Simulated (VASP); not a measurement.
# GaIr4 (I-43m) in VASP: further runs, part 2 of 2

VASP 6.6.1. Earlier steps stand in the parts before.

### Step 3. Relaxation of cell and atoms, PBE

The input, INCAR:

```
PREC = Accurate
ENCUT = 600
EDIFF = 1E-7
ISMEAR = 0
SIGMA = 0.1
LREAL = F
LASPH = T
NELM = 60
ALGO = Normal
ISIF = 3
LWAVE = F
LCHARG = F
GGA = PE
IBRION = 2
NSW = 90
EDIFFG = -0.04
```

The input, KPOINTS:

```
Automatic mesh
0
Gamma
  4 4 4
```

The input, POSCAR:

```
GaIr4
1.0
   -2.7821247800      2.7821247800      2.7821247800
    2.7821247800     -2.7821247800      2.7821247800
    2.7821247800      2.7821247800     -2.7821247800
Ga Ir
1 4
Direct
    0.0000000000      0.0000000000      0.0000000000
    0.0000000000      0.6305807800      0.0000000000
    0.3694192200      0.3694192200      0.3694192200
    0.0000000000      0.0000000000      0.6305807800
    0.6305807800      0.0000000000      0.0000000000
```

Potentials or basis: VASP PAW PBE potentials, release 64 (Ga_d, Ir).

On the command line:

```
cat potpaw_PBE.64/Ga_d/POTCAR potpaw_PBE.64/Ir/POTCAR > POTCAR
mpirun -np 1 vasp_std > vasp.out
```

It took 6.3 min on 1 thread of AMD EPYC 7R13 (Zen 3), shared host; peak memory 0.23 GiB.

The run converged. Its results:

* Free energy: -33.5817 eV
* Relaxed volume: 17.40 Å³/atom
* Relaxed cell: a = 4.835 Å, b = 4.835 Å, c = 4.835 Å, α = 109.47°, β = 109.47°, γ = 109.47°
* Space group after relaxing (to 0.05 Å): Im-3m (No. 229)
* Energy gained by relaxing: 4822.8 meV/atom
* Ionic steps: 15
* Pressure after relaxing: 0.1 GPa
* Largest force after relaxing: 0.033 eV/Å

Forces on the atoms (eV/Å):
```
Ga   0.000  0.000  0.000
Ir  -0.019  0.019 -0.019
Ir   0.019  0.019  0.019
Ir  -0.019 -0.019  0.019
Ir   0.019 -0.019 -0.019
```

The path:
| step | energy change (eV) | largest force (eV/Å) | pressure (GPa) | volume (Å³) |
| --- | --- | --- | --- | --- |
| 1 | 0.0000 | 27.5214 | 98.12 | 86.14 |
| 2 | -4.7675 | 1.2560 | -6.26 | 295.96 |
| 3 | -5.0335 | 1.1840 | -7.02 | 282.35 |
| 4 | -5.4017 | 1.0863 | -7.97 | 268.02 |
| 5 | -13.5997 | 0.0131 | -22.32 | 160.27 |
| 6 | -20.2800 | 0.2363 | -27.05 | 119.40 |
| 7 | -22.2220 | 2.1991 | -16.31 | 101.86 |
| 8 | -22.2282 | 2.7300 | -12.95 | 99.44 |
| 9 | -22.2381 | 2.5361 | -14.18 | 100.28 |
| 10 | -23.6740 | 1.7553 | 13.85 | 82.33 |
| 11 | -23.7084 | 1.9423 | 8.74 | 84.21 |
| 12 | -24.0586 | 0.6965 | 2.21 | 86.21 |
| 13 | -24.0999 | 0.0750 | 3.22 | 85.69 |
| 14 | -24.0900 | 0.1592 | -3.71 | 88.81 |
| 15 | -24.1138 | 0.0327 | 0.08 | 87.02 |

Final structure:
```
Ga Ir
1.0
    -2.79158    2.79158    2.79158
     2.79158   -2.79158    2.79158
     2.79158    2.79158   -2.79158
Ga Ir
1 4
Cartesian
  0.0000 0.0000 0.0000
  4.1884 1.3948 -1.3948
  1.3948 1.3948 1.3948
  1.3968 1.3968 -1.3968
  -1.3968 1.3968 1.3968
```

Levels at points of the mesh, in eV from the Fermi level:
| k point | band 22 | band 23 | band 24 | band 25 | band 26 | band 27 |
| --- | --- | --- | --- | --- | --- | --- |
| (0.00, 0.00, 0.00) | 0.02 | 0.02 | 0.51 | 0.51 | 0.51 | 1.95 |
| (0.50, 0.00, 0.00) | -1.17 | -0.81 | -0.66 | -0.38 | -0.28 | -0.14 |
| (0.50, 0.50, 0.50) | -0.40 | -0.40 | 0.17 | 0.82 | 0.82 | 2.08 |

Caveat: the k points lie up to 0.40 Å⁻¹ apart in the final cell; the bands computed are all filled at some k points, so no gap is given; spin-orbit coupling is left out, which moves the levels of the heavy elements.

### Step 4. Single point, PBE

The input, INCAR:

```
ALGO = Normal ; EDIFF = 1E-6
ENCUT = 500 ; GGA = PE
GGA_COMPAT = False ; ISIF = 2
ISMEAR = 0 ; LASPH = True
LCHARG = True ; LELF = True
LREAL = False ; LVHAR = True
LWAVE = False ; NBANDS = 48
NELM = 120 ; PREC = Accurate
SIGMA = 0.1
```

The input, KPOINTS:

```
k-points
0
Gamma
  4 4 4
```

POSCAR is that of step 3.

Potentials or basis: VASP PAW PBE potentials, release 64 (Ga_d, Ir_sv_GW).

On the command line:

```
cat potpaw_PBE.64/Ga_d/POTCAR potpaw_PBE.64/Ir_sv_GW/POTCAR > POTCAR
mpirun -np 1 vasp_std > vasp.out
```

OUTCAR:

```text
EDIFF = 1E-6
   ENCUT = 500
   GGA = PE
   ISIF = 2
   ISMEAR = 0
   LASPH = True
   LREAL = False
   NELM = 120
   PREC = Accurate

 ion  position               nearest neighbor table
   1  0.000  0.000  0.000-   2 1.78   3 1.78   4 1.78   5 1.78   2 3.04   4 3.04   5 3.04   3 3.04

   2  0.000  0.631  0.000-   1 1.78   3 2.91   4 2.91   5 2.91   3 2.97   5 2.97   4 2.97   4 2.97
                             5 2.97   3 2.97   1 3.04
   3  0.369  0.369  0.369-   1 1.78   4 2.91   2 2.91   5 2.91   5 2.97   4 2.97   2 2.97   4 2.97
                             5 2.97   2 2.97   1 3.04
[... 597 lines left out ...]
  -------------------------------------------------------------------------------------
  Total       60.1207303     60.1207303     60.1207303     -0.0000000      0.0000000     -0.0000000
  in kB     1118.2657531   1118.2657531   1118.2657531     -0.0000000      0.0000000     -0.0000000
  external PRESSURE =    1118.2657531 kB  Pullay stress =       0.0000000 kB

 VOLUME and BASIS-vectors are now :
 -----------------------------------------------------------------------------
  energy-cutoff  :      500.00
  volume of cell :       86.14
      direct lattice vectors                 reciprocal lattice vectors
    -2.782124780  2.782124780  2.782124780     0.000000000  0.179718754  0.179718754
     2.782124780 -2.782124780  2.782124780     0.179718754  0.000000000  0.179718754
     2.782124780  2.782124780 -2.782124780     0.179718754  0.179718754  0.000000000

 POSITION                                       TOTAL-FORCE (eV/Angst)
 -----------------------------------------------------------------------------------
      0.00000      0.00000      0.00000         0.000000     -0.000000     -0.000000
      1.75435     -1.75435      1.75435       -18.058683     18.058683    -18.058683
      1.02777      1.02777      1.02777        18.058683     18.058683     18.058683
      1.75435      1.75435     -1.75435       -18.058683    -18.058683     18.058683
     -1.75435      1.75435      1.75435        18.058683    -18.058683    -18.058683
 -----------------------------------------------------------------------------------
    total drift:                               -0.000000     -0.000000      0.000000

  FREE ENERGIE OF THE ION-ELECTRON SYSTEM (eV)
  ---------------------------------------------------
  free  energy   TOTEN  =       -10.0513961733 eV

  energy  without entropy=       -9.9715919233  energy(sigma->0) =      -10.01149405
```

Wall time 51 s (1 thread of Intel Xeon Platinum 8488C (Sapphire Rapids), shared host); peak memory 0.2 GiB.

Results:

```yaml
Free_energy: -10.0514 eV
Pressure: 111.8 GPa
Largest_force: 31.279 eV/Å
```

Forces in eV/Å, atoms in the order of the input:
```
Ga    0.000   0.000   0.000
Ir  -18.059  18.059 -18.059
Ir   18.059  18.059  18.059
Ir  -18.059 -18.059  18.059
Ir   18.059 -18.059 -18.059
```

Levels at points of the mesh, in eV from the Fermi level:
| k point | band 37 | band 38 | band 39 | band 40 | band 41 | band 42 | band 43 | band 44 |
| --- | --- | --- | --- | --- | --- | --- | --- | --- |
| (0.00, 0.00, 0.00) | -1.52 | -1.52 | -1.52 | 0.09 | 0.09 | 0.09 | 3.19 | 3.19 |
| (0.50, 0.00, 0.00) | -1.22 | -0.91 | -0.50 | -0.24 | -0.04 | -0.03 | 0.67 | 1.95 |
| (0.50, 0.50, 0.50) | -1.80 | -0.96 | -0.96 | -0.14 | -0.14 | -0.14 | 1.86 | 1.86 |

Caveat: the k points lie up to 0.40 Å⁻¹ apart; spin-orbit coupling is left out, which moves the levels of the heavy elements; forces of over 1 eV/Å act on the atoms, so gaps and moduli don't describe the material at rest.

### Step 5. The runs side by side

```csv
task,potentials or basis,cell,cutoff (eV),second run,gap on the mesh (eV),pressure (GPa),largest force (eV/Å)
single point,"VASP PAW PBE potentials, release 64 (Ga_d, Ir)",as given,520,-,none,98.1,27.52
relaxation of cell and atoms,"VASP PAW PBE potentials, release 64 (Ga_d, Ir)",relaxed,600,-,-,0.1,0.03
single point,"VASP PAW PBE potentials, release 64 (Ga_d, Ir_sv_GW)",as given,500,valence_matched,none,111.8,31.28
```

Alike in all rows: level PBE; no spin polarisation; k mesh 4 × 4 × 4; smearing gaussian 0.1 eV.

Caveats: all runs use coarse meshes; spin-orbit coupling is left out, which moves the levels of the heavy elements; forces of over 1 eV/Å act on the atoms, so gaps and moduli don't describe the material at rest (some runs); the bands computed are all filled at some k points, so no gap is given (some runs).

Total energies depend on the potentials used, so only differences within one code and one set of settings carry meaning.

A second look at the settings:

There is a warning in the output of one of the VASP runs behind these results (GaIr4, PBE, 4×4×4 mesh):

```
Your highest band is occupied at some k-points! Unless you are
performing a calculation for an insulator or semiconductor, without
unoccupied bands, you have included TOO FEW BANDS!! Please increase
the parameter NBANDS in file INCAR to ensure that the highest band
is unoccupied at all k-points. It is always recommended to include
a few unoccupied bands to accelerate the convergence of
molecular-dynamics runs (even for insulators or semiconductors),
since the presence of unoccupied bands improves wavefunction
prediction and helps to suppress 'band-crossings'.
```

With 29 bands the highest one wasn't always empty. A run without an empty band can't tell whether further states should be occupied, and if they should, its results are off.

The run was repeated with this line in the INCAR, all else as before:

```
NBANDS = 41
```

The warning no longer appears.

|  | first run | second run |
| --- | --- | --- |
| energy per atom, σ → 0 (eV) | -6.7122 | -6.7122 |
| relaxed volume per atom (Å³) | 17.40 | 17.40 |
| relaxed length of the first cell vector (Å) | 4.835 | 4.835 |

Here the values hardly move, which could only be known by checking.

Both runs used VASP 6.6.1, the later one in a build with local bug fixes. The second took 6.9 min on one core of an Intel Xeon 6975P-C, on a shared host.
